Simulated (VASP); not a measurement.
# B2As (Fd-3m) in VASP: a series of runs

Runs on B2As. Level: PBE. Tasks: single point, relaxation of cell and atoms.

Everything below comes from runs of VASP 6.6.1. Logs are shortened: lines on timing, memory, paths and dates and some standing lists are left out, and cuts for length are marked.

## 1. The cell of the first run

Symmetry: Fd-3m, No. 227, cubic system. Conventional cell: a = 6.289 Å, b = 6.289 Å, c = 6.289 Å, α = 90.00°, β = 90.00°, γ = 90.00°. Within 2.9 Å of B (site symmetry -3m) lie 6 B at 2.22 Å and 6 As at 2.61 Å. As (site symmetry -43m) has 12 B at 2.61 Å and 4 As at 2.72 Å within 3.4 Å.

## 2. Single point, PBE

File INCAR:

```
ALGO = Normal ; EDIFF = 1E-6
ENCUT = 520 ; GGA = PE
ISIF = 2 ; ISMEAR = 0
LASPH = True ; LCHARG = False
LREAL = False ; LWAVE = False
NBANDS = 20 ; NELM = 100
PREC = Accurate ; SIGMA = 0.1
```

File KPOINTS:

```
k-points
0
Gamma
  4 4 4
```

File POSCAR:

```
B2As
1.0
    0.0000000000      3.1445345125      3.1445345125
    3.1445345125      0.0000000000      3.1445345125
    3.1445345125      3.1445345125      0.0000000000
B As
4 2
Direct
    0.6250000000      0.6250000000      0.6250000000
    0.1250000000      0.6250000000      0.6250000000
    0.6250000000      0.6250000000      0.1250000000
    0.6250000000      0.1250000000      0.6250000000
    0.0000000000      0.0000000000      0.0000000000
    0.2500000000      0.2500000000      0.2500000000
```

Potentials or basis: VASP PAW PBE potentials, release 64 (B, As).

Command:

```console
$ cat potpaw_PBE.64/B/POTCAR potpaw_PBE.64/As/POTCAR > POTCAR
$ mpirun -np 1 vasp_std > vasp.out
```

OUTCAR:

```text
EDIFF = 1E-6
   ENCUT = 520
   GGA = PE
   ISIF = 2
   ISMEAR = 0
   LASPH = True
   LREAL = False
   NELM = 100
   PREC = Accurate

 ion  position               nearest neighbor table
   1  0.625  0.625  0.625-
   2  0.125  0.625  0.625-
   3  0.625  0.625  0.125-
   4  0.625  0.125  0.625-
   5  0.000  0.000  0.000-   6 2.72   6 2.72   6 2.72   6 2.72
   6  0.250  0.250  0.250-   5 2.72   5 2.72   5 2.72   5 2.72

  LATTYP: Found a face centered cubic cell.
 ALAT       =     6.2890690250

  Lattice vectors:

 A1 = (   0.0000000000,   3.1445345125,   3.1445345125)
 A2 = (   3.1445345125,   0.0000000000,   3.1445345125)
 A3 = (   3.1445345125,   3.1445345125,   0.0000000000)

Analysis of symmetry for initial positions (statically):
=====================================================================
 Subroutine PRICEL returns:
 Original cell was already a primitive cell.

 Routine SETGRP: Setting up the symmetry group for a
 face centered cubic supercell.

 Subroutine GETGRP returns: Found 48 space group operations
 (whereof 24 operations were pure point group operations)
 out of a pool of 48 trial point group operations.

The static configuration has the point symmetry T_d .
 The point group associated with its full space group is O_h .

Analysis of symmetry for dynamics (positions and initial velocities):
=====================================================================
 Subroutine PRICEL returns:
 Original cell was already a primitive cell.

 Routine SETGRP: Setting up the symmetry group for a
 face centered cubic supercell.

 Subroutine GETGRP returns: Found 48 space group operations
 (whereof 24 operations were pure point group operations)
 out of a pool of 48 trial point group operations.

The dynamic configuration has the point symmetry T_d .
 The point group associated with its full space group is O_h .

 Subroutine INISYM returns: Found 48 space group operations
 (whereof 24 operations are pure point group operations),
 and found     1 'primitive' translations

----------------------------------------------------------------------------------------

                                     Primitive cell

  volume of cell :      62.1869

  direct lattice vectors                    reciprocal lattice vectors
     0.000000000  3.144534512  3.144534512    -0.159006046  0.159006046  0.159006046
     3.144534512  0.000000000  3.144534512     0.159006046 -0.159006046  0.159006046
     3.144534512  3.144534512  0.000000000     0.159006046  0.159006046 -0.159006046

  length of vectors
     4.447043355  4.447043355  4.447043355     0.275406551  0.275406551  0.275406551

  position of ions in fractional coordinates (direct lattice)
     0.625000000  0.625000000  0.625000000
     0.125000000  0.625000000  0.625000000
     0.625000000  0.625000000  0.125000000
     0.625000000  0.125000000  0.625000000
     0.000000000  0.000000000  0.000000000
     0.250000000  0.250000000  0.250000000

  ion indices of the primitive-cell ions
   primitive index   ion index
                 1           1
                 2           2
                 3           3
                 4           4
                 5           5
                 6           6

----------------------------------------------------------------------------------------

 KPOINTS: k-points

Automatic generation of k-mesh.
 Grid dimensions read from file:
 generate k-points for:    4    4    4

 Generating k-lattice:

  Cartesian coordinates                     Fractional coordinates (reciprocal lattice)
    -0.039751512  0.039751512  0.039751512     0.250000000  0.000000000  0.000000000
     0.039751512 -0.039751512  0.039751512     0.000000000  0.250000000  0.000000000
     0.039751512  0.039751512 -0.039751512     0.000000000  0.000000000  0.250000000

  Length of vectors
     0.068851638  0.068851638  0.068851638

  Shift w.r.t. Gamma in fractional coordinates (k-lattice)
     0.000000000  0.000000000  0.000000000

 Subroutine IBZKPT returns following result:
 ===========================================

 Found      8 irreducible k-points:

 Following reciprocal coordinates:
            Coordinates               Weight
  0.000000  0.000000  0.000000      1.000000
  0.250000  0.000000  0.000000      8.000000
  0.500000  0.000000  0.000000      4.000000
  0.250000  0.250000  0.000000      6.000000
  0.500000  0.250000  0.000000     24.000000
 -0.250000  0.250000  0.000000     12.000000
  0.500000  0.500000  0.000000      3.000000
 -0.250000  0.500000  0.250000      6.000000
   k-points           NKPTS =      8   k-points in BZ     NKDIM =      8   number of bands    NBANDS=     20
   number of dos      NEDOS =    301   number of ions     NIONS =      6
   total plane-waves  NPLWV =  46656
   dimension x,y,z NGX =    36 NGY =   36 NGZ =   36
   dimension x,y,z NGXF=    72 NGYF=   72 NGZF=   72
   ions per type =               4   2
   NGX,Y,Z   is equivalent  to a cutoff of  13.46, 13.46, 13.46 a.u.
   NGXF,Y,Z  is equivalent  to a cutoff of  26.92, 26.92, 26.92 a.u.
 SYSTEM =  unknown system
   PREC   = accura    normal or accurate (medium, high low for compatibility)
   ISTART =      0    job   : 0-new  1-cont  2-samecut
   ICHARG =      2    charge: 1-file 2-atom 10-const
   ISPIN  =      1    spin polarized calculation?
   LNONCOLLINEAR =      F non collinear calculations
   LSORBIT =      F    spin-orbit coupling
   LASPH  =      T    aspherical Exc in radial PAW
   ENCUT  =  520.0 eV  38.22 Ry    6.18 a.u.   8.27  8.27  8.27*2*pi/ulx,y,z
   NELM   =    100;   NELMIN=  2; NELMDL= -5     # of ELM steps
   EDIFF  = 0.1E-05   stopping-criterion for ELM
   LREAL  =      F    real-space projection
   EDIFFG = 0.1E-04   stopping-criterion for IOM
   NSW    =      0    number of steps for IOM
   IBRION =     -1    ionic relax: 0-MD 1-quasi-New 2-CG
   NFREE  =      0    steps in history (QN), initial steepest desc. (CG)
   ISIF   =      2    stress and relaxation
   ISYM   =      2    0-nonsym 1-usesym 2-fastsym
   POTIM  = 0.5000    time-step for ionic-motion
   TEBEG  =    0.0;   TEEND  =   0.0 temperature during run
   PSTRESS=    0.0 pullay stress
   NELECT =      22.0000    total number of electrons
   NUPDOWN=      -1.0000    fix difference up-down
   EMIN   =  10.00;   EMAX   =-10.00  energy-range for DOS
   EFERMI =   0.00;   METHOD = LEGACY
   ISMEAR =     0;   SIGMA  =   0.10  broadening in eV -4-tet -1-fermi 0-gaus
   EFERMI_NEDOS =   21; number of points for ismear=-14 and -15
   IALGO  =     38    algorithm
   IMIX   =      4    mixing-type and parameters
     AMIX     =   0.40;   BMIX     =  1.00
     AMIX_MAG =   1.60;   BMIX_MAG =  1.00
  volume/ion in A,a.u.               =      10.36        69.94
  Fermi-wavevector in a.u.,A,eV,Ry     =   1.157842  2.188004 18.239950  1.340598
  Thomas-Fermi vector in A             =   2.294450
   LORBIT       =      0    0 simple, 1 ext, 2 COOP (PROOUT), +10 PAW based schemes
   GGA     = PE    functional components
   LHFCALC =     F    Hartree Fock is set to
   AEXX    =    0.0000 exact exchange contribution
   IVDW    =     0    specifies the selected vdW correction
   LEPSILON=     F    determine dielectric tensor
   LRPA    =     F    only Hartree local field effects (RPA)
 non-spin polarized calculation
 Gauss-broadening in eV      SIGMA  =   0.10
  energy-cutoff  :      520.00
  volume of cell :       62.19
 maximum number of plane-waves:      1700
 NGX is ok and might be reduce to    36
   NGX = 17   NGY = 17   NGZ = 17

 number of electron      21.9999998 magnetization

 Free energy of the ion-electron system (eV)
  ---------------------------------------------------
  ext. energy  EPLUGINS =         0.00000000
  ---------------------------------------------------
  free energy    TOTEN  =       -25.89810607 eV

  energy without entropy =      -25.87771144  energy(sigma->0) =      -25.88790876

 E-fermi :   8.2350     XC(G=0): -11.8295

 val. band max:        8.1522663184   @ k =   0.5000   0.0000   0.0000
 cond. band min:       8.2830088749   @ k =   0.5000   0.2500   0.0000
 fundamental gap:      0.1307425566
 Fermi energy:         8.2350434891

 k-point     1 :       0.0000    0.0000    0.0000
  band No.  band energies     occupation
      1      -8.5620      2.00000
      2      -0.2742      2.00000
      3       1.1632      2.00000
      4       2.1599      2.00000
      5       2.1599      2.00000
      6       2.1599      2.00000
[... 12 lines left out ...]
     19      15.5138      0.00000
     20      15.5138      0.00000

 k-point     2 :       0.2500    0.0000    0.0000
  band No.  band energies     occupation
      1      -7.9405      2.00000
      2      -2.6170      2.00000
      3      -0.2920      2.00000
      4       1.5168      2.00000
      5       1.5193      2.00000
      6       1.5193      2.00000
[... 12 lines left out ...]
     19      15.2180      0.00000
     20      15.2184      0.00000

 k-point     3 :       0.5000    0.0000    0.0000
  band No.  band energies     occupation
      1      -6.5999      2.00000
      2      -5.1700      2.00000
      3      -0.4589      2.00000
      4       0.6254      2.00000
      5       1.3514      2.00000
      6       1.3514      2.00000
[... 12 lines left out ...]
     19      13.4011      0.00000
     20      15.2700      0.00000

 k-point     4 :       0.2500    0.2500    0.0000
  band No.  band energies     occupation
      1      -7.7262      2.00000
      2      -2.0079      2.00000
      3      -0.8582      2.00000
      4      -0.0508      2.00000
      5       0.1238      2.00000
      6       0.1238      2.00000
[... 12 lines left out ...]
     19      12.8365      0.00000
     20      15.4523      0.00000

 k-point     5 :       0.5000    0.2500    0.0000
  band No.  band energies     occupation
      1      -6.3756      2.00000
      2      -4.3379      2.00000
      3      -2.5650      2.00000
      4      -0.9364      2.00000
      5      -0.0904      2.00000
      6       2.7315      2.00000
[... 12 lines left out ...]
     19      13.5796      0.00000
     20      13.7695      0.00000

 k-point     6 :      -0.2500    0.2500    0.0000
  band No.  band energies     occupation
      1      -6.9398      2.00000
      2      -3.5417      2.00000
      3      -2.8781      2.00000
      4      -0.0901      2.00000
      5       0.9484      2.00000
      6       2.8623      2.00000
[... 12 lines left out ...]
     19      13.0355      0.00000
     20      14.0672      0.00000

 k-point     7 :       0.5000    0.5000    0.0000
  band No.  band energies     occupation
      1      -5.2842      2.00000
      2      -5.2842      2.00000
      3      -1.5940      2.00000
      4      -1.5940      2.00000
      5      -0.7216      2.00000
      6      -0.7216      2.00000
[... 12 lines left out ...]
     19      11.8294      0.00000
     20      11.8294      0.00000

 k-point     8 :      -0.2500    0.5000    0.2500
  band No.  band energies     occupation
      1      -5.0371      2.00000
      2      -5.0371      2.00000
      3      -3.0791      2.00000
      4      -3.0791      2.00000
      5       2.7829      2.00000
      6       2.7829      2.00000
[... 12 lines left out ...]
     19      13.9495      0.00000
     20      13.9495      0.00000

------------------------ aborting loop because EDIFF is reached ----------------------------------------

  FORCE on cell =-STRESS in cart. coord.  units (eV):
  Direction    XX          YY          ZZ          XY          YZ          ZX
  --------------------------------------------------------------------------------------
  -------------------------------------------------------------------------------------
  Total        0.0647776      0.0647776      0.0647776     -0.0000000     -0.0000000      0.0000000
  in kB        1.6689232      1.6689232      1.6689232     -0.0000000     -0.0000000      0.0000000
  external PRESSURE =       1.6689232 kB  Pullay stress =       0.0000000 kB

 VOLUME and BASIS-vectors are now :
 -----------------------------------------------------------------------------
  energy-cutoff  :      520.00
  volume of cell :       62.19
      direct lattice vectors                 reciprocal lattice vectors
     0.000000000  3.144534512  3.144534512    -0.159006046  0.159006046  0.159006046
     3.144534512  0.000000000  3.144534512     0.159006046 -0.159006046  0.159006046
     3.144534512  3.144534512  0.000000000     0.159006046  0.159006046 -0.159006046

 POSITION                                       TOTAL-FORCE (eV/Angst)
 -----------------------------------------------------------------------------------
      3.93067      3.93067      3.93067        -0.000000     -0.000000     -0.000000
      3.93067      2.35840      2.35840        -0.000000     -0.000000     -0.000000
      2.35840      2.35840      3.93067        -0.000000     -0.000000     -0.000000
      2.35840      3.93067      2.35840        -0.000000     -0.000000     -0.000000
      0.00000      0.00000      0.00000        -0.000000     -0.000000     -0.000000
      1.57227      1.57227      1.57227         0.000000      0.000000      0.000000
 -----------------------------------------------------------------------------------
    total drift:                               -0.000000      0.000000      0.000000

  FREE ENERGIE OF THE ION-ELECTRON SYSTEM (eV)
  ---------------------------------------------------
  free  energy   TOTEN  =       -25.8981060675 eV

  energy  without entropy=      -25.8777114438  energy(sigma->0) =      -25.88790876
```

Wall time 26 s (1 thread of AMD EPYC 7R13 (Zen 3), shared host); peak memory 0.17 GiB.

What came out:

```yaml
Free_energy: -25.8981 eV
Pressure: 0.2 GPa
Band_gap_on_the_k_mesh: zero (band 11 reaches 9.43 eV, above the bottom of band 12 at 5.87 eV)
```

Levels at points of the mesh, in eV from the Fermi level:
| k point | band 8 | band 9 | band 10 | band 11 | band 12 | band 13 | band 14 | band 15 | band 16 | band 17 |
| --- | --- | --- | --- | --- | --- | --- | --- | --- | --- | --- |
| (0.00, 0.00, 0.00) | -4.94 | -4.94 | -4.94 | -2.36 | -2.36 | -1.77 | -1.77 | -1.77 | 6.21 | 6.21 |
| (0.50, 0.00, 0.00) | -5.78 | -1.71 | -0.81 | -0.08 | -0.08 | 0.71 | 0.71 | 4.17 | 4.29 | 4.29 |
| (0.50, 0.50, 0.00) | -1.13 | 0.75 | 0.75 | 0.91 | 0.91 | 1.36 | 1.36 | 2.95 | 2.95 | 3.18 |

Caveat: the k points lie up to 0.43 Å⁻¹ apart.

## 3. Relaxation of cell and atoms, PBE

This run uses another cell than the first one, of 11.35 Å³/atom, 1.095 times its volume.

File INCAR:

```
SYSTEM = B2As
  PREC = Accurate
  ENCUT = 600
  EDIFF = 1E-6
  ISMEAR = 0
  SIGMA = 0.1
  LREAL = .False.
  LASPH = .True.
  NELM = 60
  ALGO = Normal
  ISIF = 3
  LWAVE = .False.
  LCHARG = .False.
  GGA = PE
  IBRION = 2
  NSW = 90
  EDIFFG = -0.04
```

File KPOINTS:

```
regular mesh
0
Gamma
  4 4 4
  0 0 0
```

POSCAR, as its differences from that of step 2:

```diff
@@ -2,5 +2,5 @@
 1.0
-    0.0000000000      3.1445345125      3.1445345125
-    3.1445345125      0.0000000000      3.1445345125
-    3.1445345125      3.1445345125      0.0000000000
+    0.0000000000      3.2409810165      3.2409810165
+    3.2409810165      0.0000000000      3.2409810165
+    3.2409810165      3.2409810165      0.0000000000
 B As
```

Potentials or basis: VASP PAW PBE potentials, release 64 (B, As).

Command:

```console
$ cat potpaw_PBE.64/B/POTCAR potpaw_PBE.64/As/POTCAR > POTCAR
$ mpirun -np 1 vasp_std > vasp.out
```

Wall time 73 s (1 thread of AMD EPYC 7R13 (Zen 3), shared host); peak memory 0.2 GiB.

The run converged. Its results:

* Free energy: -25.9010 eV
* Relaxed volume: 10.37 Å³/atom
* Relaxed cell: a = 4.448 Å, b = 4.448 Å, c = 4.448 Å, α = 60.00°, β = 60.00°, γ = 60.00°
* Space group after relaxing (to 0.05 Å): Fd-3m (No. 227)
* Energy gained by relaxing: 34.9 meV/atom
* Ionic steps: 3
* Pressure after relaxing: 0.0 GPa

Step by step:
| step | energy change (eV) | largest force (eV/Å) | pressure (GPa) | volume (Å³) |
| --- | --- | --- | --- | --- |
| 1 | 0.0000 | 0.0000 | -10.54 | 68.09 |
| 2 | -0.1973 | 0.0000 | 3.10 | 60.99 |
| 3 | -0.2093 | 0.0000 | 0.05 | 62.24 |

Final structure:
```
B As
1.0
     0.00000    3.14537    3.14537
     3.14537    0.00000    3.14537
     3.14537    3.14537    0.00000
B As
4 2
Direct
  0.62500 0.62500 0.62500
  0.12500 0.62500 0.62500
  0.62500 0.62500 0.12500
  0.62500 0.12500 0.62500
  0.00000 0.00000 0.00000
  0.25000 0.25000 0.25000
```

Levels at points of the mesh, in eV from the Fermi level:
```tsv
k point	band 8	band 9	band 10	band 11	band 12	band 13	band 14	band 15
(0.00, 0.00, 0.00)	-4.94	-4.94	-4.94	-2.36	-2.36	-1.77	-1.77	-1.77
(0.50, 0.00, 0.00)	-5.77	-1.71	-0.81	-0.08	-0.08	0.70	0.70	4.16
(0.50, 0.50, 0.00)	-1.14	0.75	0.75	0.91	0.91	1.36	1.36	2.95
```

Caveat: the k points lie up to 0.43 Å⁻¹ apart in the final cell; the bands computed are all filled at some k points, so no gap is given.

The «fundamental gap» in VASP's log is the distance between the sampled levels on either side of the Fermi energy, which even a metal has on a finite mesh.

Refining the calculation:

There is a warning in the output of one of the VASP runs behind these results (B2As, PBE, 4×4×4 mesh):

```
Your highest band is occupied at some k-points! Unless you are
performing a calculation for an insulator or semiconductor, without
unoccupied bands, you have included TOO FEW BANDS!! Please increase
the parameter NBANDS in file INCAR to ensure that the highest band
is unoccupied at all k-points. It is always recommended to include
a few unoccupied bands to accelerate the convergence of
molecular-dynamics runs (even for insulators or semiconductors),
since the presence of unoccupied bands improves wavefunction
prediction and helps to suppress 'band-crossings'.
```

With 15 bands the highest one wasn't always empty. A run without an empty band can't tell whether further states should be occupied, and if they should, its results are off.

So the calculation was run again with this line in the INCAR, and nothing else changed:

```
NBANDS = 21
```

The warning no longer appears.

|  | first run | second run |
| --- | --- | --- |
| energy per atom, σ → 0 (eV) | -4.3151 | -4.3151 |
| relaxed volume per atom (Å³) | 10.37 | 10.37 |
| relaxed length of the first cell vector (Å) | 4.448 | 4.448 |

Here the values hardly move, which could only be known by checking.

Both runs used VASP 6.6.1, the later one in a build with local bug fixes. The second took 29 s on one core of an Intel Xeon 6975P-C, on a shared host.
